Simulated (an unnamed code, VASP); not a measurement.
# RePt (Pt-Re stack, (100) layers) in two plane-wave programs, part 2 of 2

One calculation is typed for both programs; each brings its own data sets. How far apart do they land? Of the first pair: The structure shown is the start of the unnamed-code relaxation below; VASP solves that cell, so the two are compared at the walk's first step.

VASP 6.6.1 and the unnamed code.

So far. Step 4 (Differences): The forces differ by 29 meV/Å r.m.s., which is 2.6 % of the r.m.s. force of 1.124 eV/Å (both taken over all components). Where the cell holds vacuum, a pressure given here is an average over it and none of the material. Step 5 (unnamed code: relaxation, LDA): This is the run of step 2 again, met here at its other cell.

## 6. VASP: single point, LDA, relaxed cell, pair 2

Level of this step: LDA; plane waves and PAW (Pt, Re) (VASP).

The same cell, functional (in two slightly different forms), mesh and smearing now go to VASP, with its own data sets.

Contents of INCAR:

```
SYSTEM = RePt
PREC = Accurate
ENCUT = 520
EDIFF = 1E-06
NELM = 120
ISMEAR = 0
SIGMA = 0.1
LREAL = .FALSE.
ALGO = Normal
GGA = CA
NBANDS = 14
LASPH = .TRUE.
LORBIT = 11
LWAVE = .FALSE.
LCHARG = .FALSE.
ISIF = 2
LDIPOL = .TRUE.
IDIPOL = 3
DIPOL = 0.5 0.5 0.234
LVHAR = .TRUE.
GGA_COMPAT = .FALSE.
NELMDL = -8
KPAR = 2
```

Contents of POSCAR:

```
RePt
1.0
    2.6120363003      0.0000000000      0.0000000000
    0.0000000000      2.6120363003      0.0000000000
    0.0000000000      0.0000000000     27.6888403229
Pt Re
1 1
Direct
    0.0000000000      0.0000000000      0.1996565912
    0.5000000000      0.5000000000      0.2678393331
```

Contents of KPOINTS:

```
Automatic mesh
0
Gamma
8 8 1
0 0 0
```

The projector-augmented-wave data sets are Pt and Re (LDA family, release 64).

Launch:

```bash
> mpirun -np 2 vasp_std
```

Numbers of over 12 decimals in the logs are rounded to 6 here.

The program printed:

```text
[... set-up lines as in an earlier step ...]
 entering main loop
       N       E                     dE             d eps       ncg     rms          rms(c)
DAV:   1     0.136242234939E+03    0.13624E+03   -0.52342E+03   420   0.865E+02
DAV:   2    -0.635128677014E+01   -0.14259E+03   -0.13025E+03   800   0.322E+02
DAV:   3    -0.190699258505E+02   -0.12719E+02   -0.11563E+02   616   0.740E+01
DAV:   4    -0.197059842305E+02   -0.63606E+00   -0.61119E+00   622   0.177E+01
[...]
DAV:  24    -0.185181963184E+02   -0.32702E-05   -0.27311E-07   396   0.131E-02    0.446E-03
DAV:  25    -0.185181995817E+02   -0.32634E-05   -0.21770E-07   354   0.402E-03    0.133E-03
DAV:  26    -0.185182002933E+02   -0.71153E-06   -0.64957E-08   372   0.540E-03
   1 F= -.18518200E+02 E0= -.18509797E+02  d E =-.168068E-01
```

Parts of OUTCAR (step 6):

```text
  Total        0.1415244      0.1415244      0.1483845      0.0000000     -0.0000000      0.0000000
  in kB        1.2002691      1.2002691      1.2584501      0.0000000     -0.0000000      0.0000000
  external PRESSURE =       1.2196628 kB  Pullay stress =       0.0000000 kB

 POSITION                                       TOTAL-FORCE (eV/Angst)
 -----------------------------------------------------------------------------------
      0.00000      0.00000      5.52826         0.000000      0.000000     -0.091549
      1.30602      1.30602      7.41616         0.000000      0.000000      0.091549
 -----------------------------------------------------------------------------------
    total drift:                               -0.000000      0.000000      0.000579

  FREE ENERGIE OF THE ION-ELECTRON SYSTEM (eV)
  ---------------------------------------------------
  free  energy   TOTEN  =       -18.5182002933 eV

  energy  without entropy=      -18.5013934683  energy(sigma->0) =      -18.50979688

[... 1 part as in an earlier step ...]

[... 2 further parts left out ...]
[key lines of the parts left out:]
E-fermi :  -3.0175
```

The run ends at a pressure of 0.12 GPa, with forces up to 0.092 eV/Å.

## 7. Differences

What differs besides the data sets and the points named for the pairs above, as far as they apply: the data sets hold 33 valence electrons in the unnamed code (on its PAW soft_1 files) and 17 in VASP. Total energies have different zeros and are not compared.

Forces (eV/Å; atoms numbered as in POSCAR):

```csv
atom,"unnamed code x, y, z","VASP x, y, z"
Pt1,"0.000, 0.000, 0.000","0.000, 0.000, -0.092"
Re2,"0.000, 0.000, 0.000","0.000, 0.000, 0.092"
```

The forces differ by 53 meV/Å r.m.s., where the r.m.s. force is 0.000 eV/Å in the unnamed code and 0.053 eV/Å in VASP: the atoms lie near their places of rest in the unnamed code, so a percentage would say little (all taken over all components). Where the cell holds vacuum, a pressure given here is an average over it and none of the material.

## 8. The unnamed code: relaxation, LDA

This run makes the geometry at which the two programs are then compared.

The structure compared here is the end of the unnamed-code relaxation.

Contents of input.yaml:

```yaml
crystal:
  lattice:
    - [2.6120363003, 0.0, 0.0]
    - [0.0, 2.6120363003, 0.0]
    - [0.0, 0.0, 27.6888403229]
  atoms:
    - { symbol: Pt, position: [0.0, 0.0, 0.1996565912] }
    - { symbol: Re, position: [0.5, 0.5, 0.2678393331] }
  periodic: [true, true, false]
kpoints:
  mp_grid: { grid: [12, 12, 1] }
hamiltonian:
  xc: lda
  pseudopotentials: { kind: paw, paw: { folder: soft_1 }, xc_functional: pbe }
scf:
  occupations: { method: gaussian, width: 0.1 }
output:
  forces: true
  stress: true
  eigenvalues: true
relax:
  adjacent_minimum: "off"
  f_tol: 0.005
  max_steps: 80
  cell: { stress_2d_tol: 0.02 }
```

Launch:

```bash
> dft run input.yaml --threads 4 --pin off --max-ram 12288MiB --backend cpu --events-out ev --progress --plain --runs-dir out
```

The program printed:

```text
[...]
Crystal: 2 atoms, lattice volume = 188.914 Å³
Basis set: ecut = 420 eV, 3729 PW (Γ)
Bands: 21, of which v1, the nominal top of the filled ones, is band 17 counted from 1 (16 counted from 0)
Symmetry: 8 space group operations
[...]
k-points: 28 of 144
[...]
k-point 27: bands = [... 13 lower, -6.3054, -6.2941, -4.3187, -4.1914, -0.2519, -0.2519, 0.1474, 3.9120]
--- Relaxed structure (4 steps of the walk, 3 accepted, 1 SCFs on fresh bases) ---
[...]
cell:  # Å, volume = 189.6611 Å³
    - [2.617199, 0, 0]
    - [0, 2.617199, 0.0]
    - [0, 0.0, 27.6888403229]
  atoms:
    - { symbol: Pt, position: [0, 0, 0.199830] }
    - { symbol: Re, position: [0.500000, 0.500000, 0.267666] }
[key lines of the parts left out:]
SCF converged after 8 iterations
Free energy (F): -22852.061565 eV
Fermi energy:    -5.435791 eV
P = ½ c Tr σ = -0.0010 N/m
```

Wall time 18 s (4 threads of Arm Neoverse V2, shared host); peak memory 0.47 GiB.

## 9. VASP: single point, LDA, relaxed cell, pair 3

The same cell, functional (in two slightly different forms), mesh and smearing now go to VASP, with its own data sets.

INCAR is that of step 6.

Contents of POSCAR:

```
RePt
1.0
    2.6171989073      0.0000000000      0.0000000000
    0.0000000000      2.6171989073      0.0000000000
    0.0000000000      0.0000000000     27.6888403229
Pt Re
1 1
Direct
    0.0000000000      0.0000000000      0.1998299179
    0.5000000000      0.5000000000      0.2676660064
```

Contents of KPOINTS:

```
Automatic mesh
0
Gamma
12 12 1
0 0 0
```

Launch:

```bash
> mpirun -np 2 vasp_std
```

The program printed:

```text
[... set-up lines as in an earlier step ...]
 entering main loop
       N       E                     dE             d eps       ncg     rms          rms(c)
DAV:   1     0.133981459348E+03    0.13398E+03   -0.52835E+03   784   0.868E+02
DAV:   2    -0.644296759839E+01   -0.14042E+03   -0.12828E+03  1480   0.327E+02
DAV:   3    -0.191887371955E+02   -0.12746E+02   -0.11855E+02  1184   0.726E+01
DAV:   4    -0.196489055127E+02   -0.46017E+00   -0.45109E+00  1144   0.150E+01
[...]
DAV:  25    -0.184839588415E+02   -0.31606E-05   -0.24312E-07   692   0.782E-03    0.189E-03
DAV:  26    -0.184839604331E+02   -0.15916E-05   -0.10928E-07   686   0.293E-03    0.688E-04
DAV:  27    -0.184839609073E+02   -0.47418E-06   -0.42044E-08   722   0.379E-03
   1 F= -.18483961E+02 E0= -.18475557E+02  d E =-.168072E-01
```

From OUTCAR (step 9):

```text
  Total        0.1462452      0.1462452      0.1424477      0.0000000      0.0000000      0.0000000
  in kB        1.2354185      1.2354185      1.2033383      0.0000000      0.0000000      0.0000000
  external PRESSURE =       1.2247251 kB  Pullay stress =       0.0000000 kB

 POSITION                                       TOTAL-FORCE (eV/Angst)
 -----------------------------------------------------------------------------------
      0.00000      0.00000      5.53306         0.000000      0.000000     -0.088422
      1.30860      1.30860      7.41136         0.000000     -0.000000      0.088422
 -----------------------------------------------------------------------------------
    total drift:                                0.000000      0.000000      0.000162

  FREE ENERGIE OF THE ION-ELECTRON SYSTEM (eV)
  ---------------------------------------------------
  free  energy   TOTEN  =       -18.4839609073 eV

  energy  without entropy=      -18.4671537501  energy(sigma->0) =      -18.47555733

[... 3 further parts left out ...]
[key lines of the parts left out:]
E-fermi :  -2.9725
```

The run ends at a pressure of 0.12 GPa, with forces up to 0.088 eV/Å.

## 10. Comparison

What differs besides the data sets and the points named for the pairs above, as far as they apply: the data sets hold 33 valence electrons in the unnamed code (on its PAW soft_1 files) and 17 in VASP. Total energies have different zeros and are not compared.

Forces (eV/Å; atoms numbered as in POSCAR):

```csv
atom,"unnamed code x, y, z","VASP x, y, z"
Pt1,"0.000, 0.000, 0.000","0.000, 0.000, -0.088"
Re2,"0.000, 0.000, 0.000","0.000, 0.000, 0.088"
```

The forces differ by 51 meV/Å r.m.s., where the r.m.s. force is 0.000 eV/Å in the unnamed code and 0.051 eV/Å in VASP: the atoms lie near their places of rest in the unnamed code, so a percentage would say little (all taken over all components). Where the cell holds vacuum, a pressure given here is an average over it and none of the material.

## 11. Results

| Property | Result |
| --- | --- |
| r.m.s. force difference (single point, LDA, start cell, pair 1) | 2.6 % of the r.m.s. force |
| r.m.s. force difference (single point, LDA, relaxed cell, pair 2) | 53 meV/Å |
| r.m.s. force difference (single point, LDA, relaxed cell, pair 3) | 51 meV/Å |

In words: The r.m.s. force difference is 53 meV/Å (single point, LDA, relaxed cell, pair 2), beyond the 12 meV/Å picked in this series as the mark of a large difference. The data sets hold unlike numbers of valence electrons (33 in the unnamed code and 17 in VASP), so part of the differences may come from the potentials. What causes the difference of the single point, LDA, relaxed cell, pair 2 pair stays open here. What causes the difference of the single point, LDA, relaxed cell, pair 3 pair stays open here. 3 further pairs of this series are not shown here. How closely two codes agree says nothing of how well the functional describes the real material.

[Lines on the potential files, build, host, timing and source positions are cut from VASP's logs without a mark.]

[Logs are printed without paths, hosts, clocks, repeated set-up lines and the standing remarks that a program may print on its own settings, such as how far it seeks lower states.]

[Hosts, paths, dates, database ids (printed as entryN), source tags and the programs' standing remarks are cut or masked in the printed files.]

[VASP runs that did not converge can be left out without a line of their own.]
